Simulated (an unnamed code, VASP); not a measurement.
# Cross-check of TiS2 between VASP and the unnamed code, part 2 of 2

One calculation is typed for both programs; each brings its own data sets. How far apart do they land? The cell is taken from a series of runs on this material, whose earlier steps may have relaxed, scaled, displaced or heated it; both programs get it as it stands.

VASP 6.6.1 and the unnamed code.

So far: Set-up; VASP: zone-centre phonons, LDA.

## (3) the unnamed code: zone-centre phonons, LDA

Level of this step: the unnamed code beside VASP: Kohn-Sham DFT, plane waves, LDA (unnamed code).

The unnamed code runs on its PAW soft_1 files.

The same cell, functional (in two slightly different forms), mesh and smearing now go to the unnamed code, which takes its cutoff from its data sets.

The input, input.yaml:

```yaml
crystal:
  lattice:
    - [3.3200996716, 0.0, 0.0]
    - [-1.6600498358, 2.8465377521, 0.0]
    - [0.0, 0.0, 29.504]
  atoms:
    - { symbol: Ti, position: [0.0, 0.0, 0.3389370933] }
    - { symbol: S, position: [0.3340911793, 0.6681823587, 0.3871633406] }
    - { symbol: S, position: [0.6659088207, 0.3318176413, 0.290710846] }
  periodic: [true, true, false]
kpoints:
  mp_grid: { grid: [15, 15, 1] }
hamiltonian:
  xc: lda
  pseudopotentials: { kind: paw, paw: { folder: soft_1 }, xc_functional: pbe }
scf:
  occupations: { method: methfessel_paxton, width: 0.2 }
output:
  eigenvalues: true
phonons:
  method: dfpt
```

Command:

```bash
$ dft run input.yaml --threads 4 --pin off --max-ram 16384MiB --backend cpu --events-out ev --progress --plain --runs-dir out
```

Numbers of over 12 decimals in the logs are rounded to 6 here.

Log:

```text
Warning: crystal.symmetry: narrowed to the stabiliser of the run's FFT grids — unitary ops 4 → 2. A phonons.method: dfpt run fills in the rows of the dynamical matrix that it does not solve by its symmetry operations, which is exact only for operations that map its FFT grids onto themselves: filled in by any other, the frequencies could depend on the order in which like atoms are typed, or, by more than the grids' own error, on where the crystal sits among the grids' points. Excluded: 2 operations. The run can therefore solve more perturbations, solve them on more k-points, or both, and cost more. [rest of the remark cut]
Engine: dft, aarch64-unknown-linux-gnu
Pseudopotentials: kind: paw
Pseudopotential: Ti, paw, valence charge 12, recommended cutoff 420 eV (normal), soft_1/Ti.paw
Pseudopotential: S, paw, valence charge 6, recommended cutoff 420 eV (normal), soft_1/S.paw
Functional definition: SPW92
  exchange = slater_x
  correlation = pw_c
Crystal: 3 atoms, lattice volume = 278.836 Å³
Basis set: ecut = 420 eV, 5547 PW (Γ), exchange–correlation on 48×48×400 points (8 copies of the dense FFT grid, shifted against one another)
Bands: 16, of which v1, the nominal top of the filled ones, is band 12 counted from 1 (11 counted from 0)
Symmetry: 4 space group operations
k-points: 64 of 225 (irreducible under 2 space group operations, time reversal used)
Non-local potential: Ti, projectors of the file, l = 0: 3, l = 1: 2, l = 2: 3, l = 3: 1
Non-local potential: S, projectors of the file, l = 0: 2, l = 1: 2, l = 2: 1
PAW form: soft (Blöchl's): semilocal exchange-correlation on the pseudo side does not see the compensation charge
PAW frozen core: Ti, regenerated for the run's functional, and the local potential with it (the file was generated under x = pbe(κ = 0.804, μ = 0.219515), c = pbe(β = 0.066725))
PAW frozen core: S, regenerated for the run's functional, and the local potential with it (the file was generated under x = pbe(κ = 0.804, μ = 0.219515), c = pbe(β = 0.066725))
PAW one-centre angular grid: Ti, 590 points (default); XC on 64 Gauss nodes
PAW one-centre angular grid: S, 110 points (default); XC on 64 Gauss nodes
Initial density: superposition of atomic densities (neutral atoms: chi_scale 0, normalization atom)
Initial wavefunctions: pseudopotential atomic-orbital guess
Functional: x = slater, c = lda
SCF iter   1: F=—  HF=-4194.238677 eV  |F-HF|=—  |Δ(HF+E_count)|=         —  Δρ=2.93e-2  dr2=3.08e0  ethr=3.10e-3  ⟨swp⟩=16.4  Hψ=10751  notcnv=0
preconditioner: auto → LDOS  [insulator: Δε(μ)=0.427 eV  Ē_g=7.874 eV  σ=0.200 eV  W_gap=0.89  n_scr=16 (ndim 8)  ℏωp=8.9 eV  f_vac=0.762  D(μ)=0.14/eV (n_scr^D=2)  ε∞_Penn≈2.3  β→1.0]
SCF iter   2: F=—  HF=-4196.814883 eV  |F-HF|=—  |Δ(HF+E_count)|=    2.58e0  S|Δr|=    0.00e0  Δρ=8.91e-2  dr2=3.07e1  ethr=3.10e-3  ⟨swp⟩=5.4  Hψ=3821  notcnv=0  defer=2  recentre
SCF iter   3: F=—  HF=-4193.440003 eV  |F-HF|=—  |Δ(HF+E_count)|=    3.37e0  S|Δr|=    0.00e0  Δρ=1.26e-2  dr2=5.54e-1  ethr=3.10e-3  ⟨swp⟩=5.2  Hψ=3739  notcnv=0  defer=1
SCF iter   4: F=—  HF=-4193.313856 eV  |F-HF|=—  |Δ(HF+E_count)|=   1.26e-1  S|Δr|=    0.00e0  Δρ=3.19e-3  dr2=3.19e-2  ethr=2.31e-3  ⟨swp⟩=2.9  Hψ=2119  notcnv=0
SCF iter   5: F=—  HF=-4193.309945 eV  |F-HF|=—  |Δ(HF+E_count)|=   3.91e-3  S|Δr|=    0.00e0  Δρ=4.11e-4  dr2=6.54e-4  ethr=1.33e-4  ⟨swp⟩=3.3  Hψ=2275  notcnv=0
SCF iter   6: F=—  HF=-4193.309826 eV  |F-HF|=—  |Δ(HF+E_count)|=   1.19e-4  S|Δr|=    0.00e0  Δρ=1.31e-4  dr2=6.41e-5  ethr=2.73e-6  ⟨swp⟩=3.8  Hψ=2432  notcnv=0
SCF iter   7: F=—  HF=-4193.309817 eV  |F-HF|=—  |Δ(HF+E_count)|=   8.15e-6  S|Δr|=    0.00e0  Δρ=1.66e-5  dr2=4.82e-7  ethr=2.67e-7  ⟨swp⟩=3.2  Hψ=1778  notcnv=0
SCF iter   8: F=—  HF=-4193.309726 eV  |F-HF|=—  |Δ(HF+E_count)|=   9.11e-5  S|Δr|=    0.00e0  Δρ=3.67e-6  dr2=2.86e-8  ethr=2.01e-9  ⟨swp⟩=3.4  Hψ=2402  notcnv=0
SCF iter   9: F=—  HF=-4193.309726 eV  |F-HF|=—  |Δ(HF+E_count)|=   1.46e-7  S|Δr|=    0.00e0  Δρ=2.32e-6  dr2=1.56e-8  ethr=1.19e-10  ⟨swp⟩=3.6  Hψ=2235  notcnv=0
SCF iter  10: F=—  HF=-4193.309726 eV  |F-HF|=—  |Δ(HF+E_count)|=  3.09e-11  S|Δr|=    0.00e0  Δρ=3.03e-7  dr2=4.02e-10  ethr=6.50e-11  ⟨swp⟩=3.1  Hψ=2002  notcnv=0
SCF iter  11: F=—  HF=-4193.309726 eV  |F-HF|=—  |Δ(HF+E_count)|=  7.80e-10  S|Δr|=    0.00e0  Δρ=1.29e-7  dr2=2.95e-11  ethr=1.67e-12  ⟨swp⟩=3.5  Hψ=2164  notcnv=0
SCF iter  12: F=-4193.309726 eV  HF=-4193.309726 eV  |F-HF|=2.55e-11  |Δ(HF+E_count)|=  6.64e-11  S|Δr|=    0.00e0  Δρ=1.04e-8  dr2=1.72e-13  ethr=1.00e-12  ⟨swp⟩=14.0  Hψ=8379  notcnv=0
SCF 1 converged in 12 iterations: F = -4193.309726 eV  dr2 = 1.72e-13
  greatest PAW one-centre occupation: 0.998 electrons in one spin orbital (limit 2), on the Ti atom at site 0 (counted from 0), in its partial waves of l = 0
DFPT response loops at Γ: preconditioner auto → none (partly filled bands, converged f_vac=0.770); β = 0.50; Broyden in place of MSR1
SCF converged after 12 iterations
Stability not checked: this state was not tested for a lower state beside it, because cold or Methfessel-Paxton smearing, or corrected tetrahedra, fill the levels in a way that the test cannot read (fill_not_monotonic; see scf.lower_state_search)
Free energy (F): -4193.309726 eV
Harris-Foulkes:  -4193.309726 eV  (|F-HF|=2.55e-11)
Internal energy: -4193.310724 eV  (E = F + TS)
E sigma→0 (E₀):  -4193.309976 eV
Entropy (-TS):   0.000998 eV (0.333 meV/atom)
Fermi energy:    -5.939503 eV
--- Per-component energies (eV) ---
  E_band       = -540.263980
  E_kinetic    = 493.339369
  E_local      = -34773.001638  (includes V_loc(G=0)·N_el)
  E_nonlocal   = 135.111415
  E_hartree    = 17055.002943
  E_xc         = -292.413990
  E_vxc        = -312.048745  (∫ρ·V_xc dr)
  E_paw        = -2146.697591  (= ΣΔE_a)
  E_vpaw       = -193.670180  (= ΣTr[D̂ρ^β])
  E_aug_tail   = -0.000078  (compensation charges beyond the density's cutoff)
  E_ewald      = 15334.716500
  E_core_change = 0.632346  (= ΣΔE_core)
  E_smearing   = 0.000998  (= −TS)
  E_closure    = -0.000000  (closes the sum)
  Σ components = -4193.309726   (vs F -4193.309726, Δ=0.00e0)
--- Band table (eV; the first three rows and the last of 64) ---
  k-point 0: bands = [... 8 lower, -8.5776, -7.4979, -5.6484, -5.5786, -5.4076, -5.3531, -4.8540, -1.9353]
  k-point 1: bands = [... 8 lower, -8.6242, -7.3010, -6.1926, -6.0488, -5.1734, -5.0193, -4.6963, -2.1437]
  k-point 2: bands = [... 8 lower, -8.5714, -7.1526, -6.9951, -6.5055, -5.2213, -4.6068, -4.4174, -2.5662]
  k-point 63: bands = [... 8 lower, -8.9917, -8.8322, -8.5556, -7.6286, -4.8734, -4.3137, -3.9064, -2.8752]
--- Phonons (Γ-DFPT): 9 representative perturbations + reference, on 64 of 225 k-points (Σ response iterations 44) ---
  ASR residual: 2.218e-5 → 0.000e0 eV/Å²; symmetrization residual: 1.459e-5 eV/Å²
  The last average, over the group as it would stand without the narrowing to the FFT grids, took up to 3.210e-6 eV/Å² of the zone centre's force constants
  ASR residual per site (eV/Å²): 2.22e-5 1.37e-5 1.73e-5
  Γ frequencies (cm⁻¹): 0.00 0.00 0.00 172.30 179.50 245.61 246.52 333.93 393.24
  non-analytic LO–TO correction: not included (Born effective charges unavailable; polar crystals: no LO–TO splitting at Γ)
```

It took 91 s on 4 threads of Arm Neoverse V1, shared host; peak memory 1.2 GiB.

The column dr2 measures how far the density is from self-consistency, as an energy; F and HF (Harris–Foulkes) agree once it is small.

## (4) Side by side

Known differences besides the potentials themselves: the two LDA forms differ slightly; the unnamed code cuts the interaction across the vacuum, VASP repeats the sheet with a dipole correction (LDIPOL); the cutoff is 420 eV in the unnamed code and 500 eV in VASP; VASP's log shows a relativistic correction to its local exchange, the unnamed code's none. Total energies have different zeros and are not compared.

Both answers:

```csv
quantity,unnamed code,VASP,difference
frequency 1 of the sorted lists (cm⁻¹),0.0,-223.2,+223.2
```

That frequency is where the two lists differ most. Here are all the zone-centre modes by rising frequency (cm⁻¹; imaginary ones negative). Three are rigid translations and should lie at zero:

```csv
program,modes
unnamed code,"0.0, 0.0, 0.0, 172.3, 179.5, 245.6, 246.5, 333.9, 393.2"
VASP,"-223.2, -1.1, -0.4, 173.7, 180.8, 245.4, 246.1, 333.8, 487.1"
```

Not compared: the zone-centre modes one by one (VASP has an acoustic mode far from zero). Where the cell holds vacuum, a pressure given here is an average over it and none of the material.

## (5) What came out

* difference in frequency 1 of the sorted lists (zone-centre phonons, LDA): 223 cm⁻¹

**Reading.** The difference in frequency 1 of the sorted lists is 223 cm⁻¹ (zone-centre phonons, LDA). What causes the difference of the zone-centre phonons, LDA pair stays open here. Such differences can come from data sets, numerical settings and the points named under the comparisons, not from the functional's error against experiment.

## Correction: the dipole correction in a response run

The run discussed here is from an earlier part, so its input isn't shown above.

The input of VASP's phonon run of TiS2 at LDA combines linear response (IBRION = 8) with the dipole correction (LDIPOL). VASP doesn't warn of that, but in this version the combination can spoil the modes that move atoms along the normal. The modes show it: a free slab can be moved in any direction at no cost, so three of them must be zero, yet only two lie within 10 cm⁻¹ of zero.

The rerun leaves the dipole correction out. Changes to INCAR:

```diff
-LDIPOL = .TRUE.
-IDIPOL = 3
-DIPOL = 0.5 0.5 0.339
-LVHAR = .TRUE.
-KPAR = 2
+KPAR = 8
```

KPAR shares the k points among the ranks. The runs of the test:

| run | LDIPOL |
| --- | --- |
| first run | on |
| rerun | off |
| finite displacements | on |

The modes in cm⁻¹, with imaginary ones negative and each column sorted, so that a row need not be the same vibration throughout:

| no. | first run | rerun | finite displacements | unnamed code, unchanged |
| --- | --- | --- | --- | --- |
| 1 | -223.2 | -0.6 | -0.6 | 0.0 |
| 2 | -1.1 | -0.3 | -0.4 | 0.0 |
| 3 | -0.4 | 0.0 | -0.2 | 0.0 |
| 4 | 173.7 | 173.2 | 173.2 | 172.3 |
| 5 | 180.8 | 180.2 | 180.4 | 179.5 |
| 6 | 245.4 | 245.4 | 245.4 | 245.6 |
| 7 | 246.1 | 246.1 | 246.4 | 246.5 |
| 8 | 333.8 | 333.7 | 333.7 | 333.9 |
| 9 | 487.1 | 393.7 | 394.1 | 393.2 |

Finite displacements (IBRION = 6) are an independent check, and do work with the dipole correction. Row by row, the rerun and that check differ by at most 0.5 cm⁻¹. The first run was on 2 MPI ranks of Intel Xeon Platinum 8259CL at 2.50GHz (Skylake/Cascade Lake), shared host. The new runs used another build of VASP 6.6.1, on 8 MPI ranks of AMD EPYC (Zen 3) in a virtual machine, shared host.

Row by row, the first run and the rerun differ most at no. 1 (-223.2 against -0.6 cm⁻¹) and no. 9 (487.1 against 393.7 cm⁻¹). Row by row, the rerun and the unnamed code differ by at most 1.0 cm⁻¹. The new values replace the first ones. The other numbers above are still those of the first settings.

[Lines on the potential files, build, host, timing and source positions are cut from VASP's logs without a mark.]

[Logs are printed without paths, hosts, clocks, repeated set-up lines and the standing remarks that a program may print on its own settings, such as how far it seeks lower states.]

[Hosts, paths, dates, database ids (printed as entryN), source tags and the programs' standing remarks are cut or masked in the printed files.]

[VASP runs that did not converge can be left out without a line of their own.]
